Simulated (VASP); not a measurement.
# BaTiO3: what each functional gives, and what it costs, part 3 of 8

Aim: the band gap of BaTiO3 at many levels of theory on one cell, with the cost of each. Left out of this account: 1 further run (bands with TB-mBJ + SOC: it diverged and was aborted). The start is a cell from a database of measured crystal structures.

VASP 6.6.1, plane waves and PAW; the level of theory is named at each step.

So far, least gap on mesh and path (eV): step 2 (bands, level LDA, k 4×4×4) 1.69; step 3 (bands, level PBEsol, k 4×4×4) 1.74; step 4 (bands, level PBE, k 4×4×4) 1.79.

## (5) Bands with r2SCAN, k 4×4×4

This step: r2SCAN; plane waves and PAW (Ba_sv, Ti_sv, O) (VASP 6.6.1).

r2SCAN adds the kinetic-energy density, costs more than a GGA and is run with LASPH.

Input file INCAR:

```
SYSTEM = BaTiO3
PREC = Accurate
ENCUT = 520
EDIFF = 1E-06
NELM = 100
ISMEAR = 0
SIGMA = 0.02
LREAL = .FALSE.
ALGO = Normal
METAGGA = R2SCAN
LASPH = .TRUE.
NBANDS = 35
LORBIT = 11
LWAVE = .FALSE.
LCHARG = .FALSE.
KPAR = 8
```

Input file POSCAR:

```
BaTiO3
1.0
    3.9904800000      0.0000000000      0.0000000000
    0.0000000000      3.9904800000      0.0000000000
    0.0000000000      0.0000000000      4.0230300000
Ba Ti O
1 1 3
Direct
    0.0000000000      0.0000000000      0.0000000000
    0.5000000000      0.5000000000      0.5220000000
    0.5000000000      0.5000000000      0.9790000000
    0.5000000000      0.0000000000      0.4880000000
    0.0000000000      0.5000000000      0.4880000000
```

Input file KPOINTS:

```
Automatic mesh
0
Gamma
4 4 4
0 0 0
```

Input file KPOINTS_OPT:

```
Line mode
16
Line-mode
Reciprocal
  0.00000000   0.00000000   0.00000000 GAMMA
  0.00000000   0.50000000   0.00000000 X

  0.00000000   0.50000000   0.00000000 X
  0.50000000   0.50000000   0.00000000 M

  0.50000000   0.50000000   0.00000000 M
  0.00000000   0.00000000   0.00000000 GAMMA

  0.00000000   0.00000000   0.00000000 GAMMA
  0.00000000   0.00000000   0.50000000 Z

  0.00000000   0.00000000   0.50000000 Z
  0.00000000   0.50000000   0.50000000 R

  0.00000000   0.50000000   0.50000000 R
  0.50000000   0.50000000   0.50000000 A

  0.50000000   0.50000000   0.50000000 A
  0.00000000   0.00000000   0.50000000 Z

  0.00000000   0.50000000   0.00000000 X
  0.00000000   0.50000000   0.50000000 R

  0.50000000   0.50000000   0.00000000 M
  0.50000000   0.50000000   0.50000000 A
```

Potentials, in the order of the species: Ba_sv, Ti_sv and O (PBE family, release 64).

Launch:

```
> mpirun -np 8 vasp_std
```

Numbers of over 12 decimals in the logs are rounded to 6 here.

The program printed:

```text
[banner, memory and clock lines left out]
running    8 mpi-ranks, on    1 nodes
[...]
[... a notice as in an earlier step ...]

 [... a notice as in an earlier step ...]

 LDA part: xc-table for (None), standard interpolation
 POSCAR, INCAR and KPOINTS ok, starting setup
[...]
entering main loop
       N       E                     dE             d eps       ncg     rms          rms(c)
DAV:   1     0.365982957099E+03    0.36598E+03   -0.20211E+04  1260   0.126E+03
DAV:   2    -0.545951676579E+02   -0.42058E+03   -0.39092E+03  1360   0.364E+02
DAV:   3    -0.950240898388E+02   -0.40429E+02   -0.39832E+02  1850   0.111E+02
DAV:   4    -0.969985422112E+02   -0.19745E+01   -0.19648E+01  1826   0.198E+01
[...]
DAV:  14    -0.742375899193E+02    0.41792E-05   -0.45339E-05  1530   0.480E-02    0.127E-02
DAV:  15    -0.742375873571E+02    0.25623E-05   -0.69662E-06  1566   0.154E-02    0.672E-03
DAV:  16    -0.742375880045E+02   -0.64745E-06   -0.79067E-07   937   0.698E-03
   1 F= -.74237588E+02 E0= -.74237588E+02  d E =-.512444E-15
 Start KPOINTS_OPT (optional k-point list driver)
k-point batch [1-18\144]
       N       E                     dE             ncg
DAV:   1     0.255158784924E+03   -0.90844E+04     1260
DAV:   2    -0.693910518701E+04   -0.71943E+04     1383
DAV:   3    -0.766661115811E+04   -0.72751E+03     1740
DAV:   4    -0.769570194993E+04   -0.29091E+02     1760
DAV:   5    -0.769638247692E+04   -0.68053E+00     1520
DAV:   6    -0.769639589968E+04   -0.13423E-01     1588
DAV:   7    -0.769639636053E+04   -0.46084E-03     1544
DAV:   8    -0.769639637876E+04   -0.18230E-04     1412
DAV:   9    -0.769639637953E+04   -0.76761E-06     1224
[...]
k-point batch [127-144\144]
       N       E                     dE             ncg
DAV:   1     0.293593109723E+03   -0.25002E+05     1260
DAV:   2    -0.706335974577E+04   -0.73570E+04     1380
DAV:   3    -0.784507913166E+04   -0.78172E+03     1913
DAV:   4    -0.787707192724E+04   -0.31993E+02     1667
[...]
DAV:   8    -0.787794657452E+04   -0.20330E-04     1216
DAV:   9    -0.787794657555E+04   -0.10310E-05     1195
DAV:  10    -0.787794657562E+04   -0.68363E-07      945
```

The job ended after 51 s (8 MPI ranks of Intel Xeon 6975P-C (Granite Rapids), shared host; peak memory 1.8 GiB).

Parts of OUTCAR (step 5):

```text
  Total        0.7967816      0.7967816      1.8058557      0.0000000     -0.0000000      0.0000000
  in kB       19.9272033     19.9272033     45.1637582      0.0000000     -0.0000000      0.0000000
  external PRESSURE =      28.3393883 kB  Pullay stress =       0.0000000 kB

 POSITION                                       TOTAL-FORCE (eV/Angst)
 -----------------------------------------------------------------------------------
      0.00000      0.00000      0.00000        -0.000000     -0.000000      0.141285
      1.99524      1.99524      2.10002         0.000000      0.000000     -0.235185
      1.99524      1.99524      3.93855         0.000000      0.000000      0.021358
      1.99524      0.00000      1.96324         0.000000     -0.000000      0.036271
      0.00000      1.99524      1.96324        -0.000000     -0.000000      0.036271
 -----------------------------------------------------------------------------------
    total drift:                                0.000000      0.000000      0.008233

  FREE ENERGIE OF THE ION-ELECTRON SYSTEM (eV)
  ---------------------------------------------------
  free  energy   TOTEN  =       -74.2375880045 eV

  energy  without entropy=      -74.2375880045  energy(sigma->0) =      -74.23758800

[... 2 parts as in an earlier step ...]

[... 1 further part left out ...]
[key lines of the parts left out:]
E-fermi :   3.7265
```

At this level the cell is under a pressure of 2.8 GPa, so at these settings it is away from equilibrium.

The electronic bands at the labelled points (eV, zero at the valence-band top; v1 is the highest filled band, c1 the lowest empty one):

| point | v4 | v3 | v2 | v1 | c1 | c2 | c3 | c4 |
| --- | --- | --- | --- | --- | --- | --- | --- | --- |
| Γ | -1.21 | -0.48 | -0.39 | -0.39 | 2.19 | 2.54 | 2.54 | 4.32 |
| 0.47 of the way | -1.51 | -1.22 | -0.79 | -0.67 | 2.59 | 3.04 | 3.08 | 4.47 |
| X | -1.85 | -1.69 | -1.17 | -1.02 | 2.67 | 3.89 | 3.95 | 4.45 |
| 0.47 of the way | -1.74 | -1.60 | -1.14 | -0.58 | 3.14 | 3.96 | 4.02 | 5.00 |
| M | -1.91 | -1.12 | -1.12 | -0.09 | 3.97 | 3.97 | 4.36 | 5.05 |
| 0.47 of the way | -2.01 | -1.22 | -1.04 | -0.51 | 3.16 | 3.37 | 3.59 | 5.04 |
| Γ | -1.21 | -0.48 | -0.39 | -0.39 | 2.19 | 2.54 | 2.54 | 4.32 |
| 0.47 of the way | -1.60 | -1.27 | -0.56 | -0.56 | 2.26 | 3.23 | 3.23 | 4.32 |
| Z | -2.01 | -1.97 | -0.75 | -0.75 | 2.34 | 4.00 | 4.00 | 4.32 |
| 0.53 of the way | -1.42 | -1.39 | -1.14 | -0.63 | 3.27 | 4.01 | 4.07 | 5.06 |
| R | -1.81 | -0.96 | -0.93 | -0.27 | 3.92 | 4.01 | 4.35 | 5.22 |
| 0.47 of the way | -2.54 | -0.68 | -0.59 | -0.23 | 4.19 | 4.20 | 4.46 | 6.52 |
| A | -2.47 | -0.18 | -0.18 | 0.00 | 4.58 | 4.59 | 4.59 | 7.04 |
| 0.47 of the way | -2.28 | -0.85 | -0.70 | -0.60 | 3.79 | 4.16 | 4.20 | 6.47 |
| Z | -2.01 | -1.97 | -0.75 | -0.75 | 2.34 | 4.00 | 4.00 | 4.32 |
| jump to X | -1.85 | -1.69 | -1.17 | -1.02 | 2.67 | 3.89 | 3.95 | 4.45 |
| 0.47 of the way | -1.50 | -1.50 | -1.28 | -0.72 | 3.29 | 3.90 | 4.05 | 5.03 |
| R | -1.81 | -0.96 | -0.93 | -0.27 | 3.92 | 4.01 | 4.35 | 5.22 |
| jump to M | -1.91 | -1.12 | -1.12 | -0.09 | 3.97 | 3.97 | 4.36 | 5.05 |
| 0.47 of the way | -2.63 | -0.79 | -0.79 | -0.05 | 4.23 | 4.23 | 4.46 | 6.33 |
| A | -2.47 | -0.18 | -0.18 | 0.00 | 4.58 | 4.59 | 4.59 | 7.04 |

The largest weight of each band there:

| point | v4 | v3 | v2 | v1 | c1 | c2 | c3 | c4 |
| --- | --- | --- | --- | --- | --- | --- | --- | --- |
| Γ | O 0.99 | O 0.88 | O 0.90 | O 0.90 | Ti 0.97 | Ti 0.88 | Ti 0.88 | Ti 0.95 |
| X | O 0.73 | O 0.82 | O 0.85 | O 0.88 | Ti 0.93 | Ti 0.82 | Ti 0.82 | Ti 0.93 |
| M | O 0.85 | O 0.88 | O 0.88 | O 0.98 | Ti 0.83 | Ti 0.83 | Ti 0.87 | Ti 0.90 |
| Γ | O 0.99 | O 0.88 | O 0.90 | O 0.90 | Ti 0.97 | Ti 0.88 | Ti 0.88 | Ti 0.95 |
| Z | O 0.87 | O 0.92 | O 0.94 | O 0.94 | Ti 1.00 | Ti 0.82 | Ti 0.82 | Ti 0.95 |
| R | O 0.86 | O 0.88 | O 0.89 | O 0.97 | Ti 0.84 | Ti 0.84 | Ti 0.87 | Ti 0.88 |

The gap is 2.19 eV, indirect, from A to Γ. Against LDA that is +0.49 eV; this run took 3.4 times the core time.

## (6) Bands with TB-mBJ, k 4×4×4

This step: TB-mBJ; plane waves and PAW (Ba_sv, Ti_sv, O) (VASP 6.6.1).

TB-mBJ is a local potential fitted to gaps: it costs far less than a hybrid but gives no energy.

INCAR, as its differences from that of step 5:

```diff
@@ -4,3 +4,3 @@
 EDIFF = 1E-06
-NELM = 100
+NELM = 150
 ISMEAR = 0
@@ -9,3 +9,3 @@
 ALGO = Normal
-METAGGA = R2SCAN
+METAGGA = MBJ
 LASPH = .TRUE.
```

POSCAR is that of step 5.

KPOINTS is that of step 5.

KPOINTS_OPT is that of step 5.

Launch:

```
> mpirun -np 8 vasp_std
```

The program printed:

```text
[... set-up lines as in an earlier step ...]
 entering main loop
       N       E                     dE             d eps       ncg     rms          rms(c)
DAV:   1     0.887307591875E+03    0.88731E+03   -0.19570E+04  1260   0.122E+03
DAV:   2     0.481279618100E+03   -0.40603E+03   -0.37828E+03  1356   0.353E+02
DAV:   3     0.441277041521E+03   -0.40003E+02   -0.39359E+02  1887   0.109E+02
DAV:   4     0.439374780067E+03   -0.19023E+01   -0.18912E+01  1786   0.194E+01
[...]
DAV:   8     0.451294112973E+03    0.75204E+01   -0.86030E+00  1653   0.246E+01    0.437E+00
DAV:   9     0.450547944047E+03   -0.74617E+00   -0.24319E+00  1387   0.116E+01    0.617E+00
DAV:  10     0.453536219337E+03    0.29883E+01   -0.11031E+01  1303   0.246E+01    0.257E+00
[... 130 further cycles ...]
DAV: 141     0.450737788268E+03    0.21618E+00   -0.41422E-03  1460   0.459E-01    0.423E+00
DAV: 142     0.450705817506E+03   -0.31971E-01   -0.69122E-04  1396   0.200E-01    0.422E+00
DAV: 143     0.450722523725E+03    0.16706E-01   -0.25011E-04  1475   0.110E-01    0.417E+00
DAV: 144     0.450819168911E+03    0.96645E-01   -0.12510E-03  1293   0.211E-01    0.415E+00
[...]
DAV: 148     0.451876996991E+03    0.17016E+00   -0.15999E-01  1269   0.180E+00    0.385E+00
DAV: 149     0.444226706216E+03   -0.76503E+01   -0.34690E+01  1541   0.434E+01    0.897E+00
DAV: 150     0.451930706252E+03    0.77040E+01   -0.52011E+01  1497   0.543E+01
 -----------------------------------------------------------------------------
|                                                                             |
|           W    W    AA    RRRRR   N    N  II  N    N   GGGG   !!!           |
|           W    W   A  A   R    R  NN   N  II  NN   N  G    G  !!!           |
|           W    W  A    A  R    R  N N  N  II  N N  N  G       !!!           |
|           W WW W  AAAAAA  RRRRR   N  N N  II  N  N N  G  GGG   !            |
|           WW  WW  A    A  R   R   N   NN  II  N   NN  G    G                |
|           W    W  A    A  R    R  N    N  II  N    N   GGGG   !!!           |
|                                                                             |
|     The electronic self-consistency was not achieved in the given           |
|     number of steps (NELM). The forces and other quantities evaluated       |
|     might not be reliable so examine the results carefully. If you find     |
|     spurious results, we suggest increasing NELM, if you were close to      |
|     convergence or switching to a different ALGO or adjusting the           |
|     density mixing parameters otherwise.                                    |
|                                                                             |
 -----------------------------------------------------------------------------

   1 F= 0.45193071E+03 E0= 0.45193071E+03  d E =-.341352E-11
 Start KPOINTS_OPT (optional k-point list driver)
k-point batch [1-18\144]
       N       E                     dE             ncg
DAV:   1     0.137615119842E+04   -0.79634E+04     1260
DAV:   2    -0.577450564784E+04   -0.71507E+04     1380
DAV:   3    -0.648774595073E+04   -0.71324E+03     1703
DAV:   4    -0.651922043506E+04   -0.31474E+02     1848
[...]
DAV:   8    -0.652002325831E+04   -0.27081E-04     1349
DAV:   9    -0.652002325960E+04   -0.12871E-05     1194
DAV:  10    -0.652002325966E+04   -0.61617E-07     1053
[...]
k-point batch [127-144\144]
       N       E                     dE             ncg
DAV:   1     0.141499655258E+04   -0.23880E+05     1260
DAV:   2    -0.588586709754E+04   -0.73009E+04     1356
DAV:   3    -0.664603163763E+04   -0.76016E+03     1897
DAV:   4    -0.668033580407E+04   -0.34304E+02     1731
DAV:   5    -0.668127341579E+04   -0.93761E+00     1704
DAV:   6    -0.668128818970E+04   -0.14774E-01     1711
DAV:   7    -0.668128830942E+04   -0.11971E-03     1680
DAV:   8    -0.668128831220E+04   -0.27775E-05     1196
DAV:   9    -0.668128831230E+04   -0.10532E-06     1120
```

Elapsed: 79 s, on 8 MPI ranks; peak memory 2 GiB; 10 min of CPU time.

From OUTCAR (step 6):

```text
 k-point     1 :       0.0000    0.0000    0.0000
  band No.  band energies     occupation
    ...
     16       3.1758      2.00000
     17       3.3632      2.00000
     18       4.0140      2.00000
     19       4.1128      2.00000
     20       4.1128      2.00000
     21       7.7526      0.00000
     22       8.0058      0.00000
     23       8.0059      0.00000
     24       9.6439      0.00000
     25       9.8467      0.00000
    ...

  Total      -65.2306037    -65.2306037    -62.6895641      0.0000000      0.0000000      0.0000000
  in kB    -1631.3923902  -1631.3923902  -1567.8419637      0.0000000      0.0000000      0.0000000
  external PRESSURE =   -1610.2089147 kB  Pullay stress =       0.0000000 kB

 POSITION                                       TOTAL-FORCE (eV/Angst)
 -----------------------------------------------------------------------------------
      0.00000      0.00000      0.00000         0.000000      0.000000     -0.155865
      1.99524      1.99524      2.10002         0.000000      0.000000     -1.851480
      1.99524      1.99524      3.93855         0.000000      0.000000      1.457245
      1.99524      0.00000      1.96324         0.000000      0.000000      0.275050
      0.00000      1.99524      1.96324        -0.000000      0.000000      0.275050
 -----------------------------------------------------------------------------------
    total drift:                               -0.000000      0.000000     -1.428754

  FREE ENERGIE OF THE ION-ELECTRON SYSTEM (eV)
  ---------------------------------------------------
  free  energy   TOTEN  =       451.9307062520 eV

  energy  without entropy=      451.9307062520  energy(sigma->0) =      451.93070625

[... 8 parts as in an earlier step ...]

[... 11 further parts left out ...]
[key lines of the parts left out:]
E-fermi :   4.5454
```

EDIFF was not reached within NELM cycles, so the run counts as unconverged.

## Getting the failed run to converge

The band run in step 6 didn't reach self-consistency in the 150 steps that NELM allowed. Late in its longest cycle it stood at:

```text
DAV: 148     0.451876996991E+03    0.17016E+00   -0.15999E-01  1269   0.180E+00    0.385E+00
DAV: 149     0.444226706216E+03   -0.76503E+01   -0.34690E+01  1541   0.434E+01    0.897E+00
DAV: 150     0.451930706252E+03    0.77040E+01   -0.52011E+01  1497   0.543E+01
```

VASP says so:

```text
 -----------------------------------------------------------------------------
|                                                                             |
|           W    W    AA    RRRRR   N    N  II  N    N   GGGG   !!!           |
|           W    W   A  A   R    R  NN   N  II  NN   N  G    G  !!!           |
|           W    W  A    A  R    R  N N  N  II  N N  N  G       !!!           |
|           W WW W  AAAAAA  RRRRR   N  N N  II  N  N N  G  GGG   !            |
|           WW  WW  A    A  R   R   N   NN  II  N   NN  G    G                |
|           W    W  A    A  R    R  N    N  II  N    N   GGGG   !!!           |
|                                                                             |
|     The electronic self-consistency was not achieved in the given           |
|     number of steps (NELM). The forces and other quantities evaluated       |
|     might not be reliable so examine the results carefully. If you find     |
|     spurious results, we suggest increasing NELM, if you were close to      |
|     convergence or switching to a different ALGO or adjusting the           |
|     density mixing parameters otherwise.                                    |
|                                                                             |
 -----------------------------------------------------------------------------
```

The first run and the new tries:

| run | outcome | wall time |
| --- | --- | --- |
| first run | not converged after 150 cycles | 79 s |
| the same settings | not converged after 150 cycles | 2.2 min |
| gentler mixing of the density and more electronic steps | stopped with an error | 6.2 min |
| the data sets Ba_sv_GW + Ti_sv_GW + O_GW at 520 eV and more electronic steps | converged after 62 cycles | 94 s |

The first run was on 8 MPI ranks of Intel Xeon 6975P-C (Granite Rapids), shared host. The new runs used another build of VASP 6.6.1, on 8 MPI ranks of AMD EPYC (Zen 5) in a virtual machine, shared host. The input that worked differs from the first in these lines:

```diff
-NELM = 150
+NELM = 300
-NBANDS = 35
```

Started by `mpirun -np 8 vasp_std`, it ends with:

```text
DAV:  60     0.450638204313E+03   -0.13999E-05   -0.24878E-09   480   0.728E-04    0.647E-05
DAV:  61     0.450638205512E+03    0.11993E-05   -0.19901E-09   480   0.934E-04    0.609E-05
DAV:  62     0.450638205300E+03   -0.21279E-06   -0.16866E-09   480   0.589E-04
   1 F= 0.45063821E+03 E0= 0.45063821E+03  d E =-.302217E-15
```

Among its results: gap 2.582 eV. The run that converged has the data sets Ba_sv_GW, Ti_sv_GW and O_GW in place of Ba_sv, Ti_sv and O. Gentler mixing on the first data sets didn't help. The new run's energies have another zero than those of runs on the first data sets.

[end of part 3 of 8]

[Lines on the potential files, build, host, timing and source positions are cut from VASP's logs without a mark.]

[Logs are printed without paths, hosts, clocks, repeated set-up lines and the standing remarks that a program may print on its own settings, such as how far it seeks lower states.]

[Hosts, paths, dates, database ids (printed as entryN), source tags and the programs' standing remarks are cut or masked in the printed files.]

[Measured values are set beside computed ones only where the two were judged alike; some that the calculation misses by far are left out.]

[In band tables of VASP the shares of atoms and orbitals are scaled to a sum of 1 inside the atoms' spheres.]
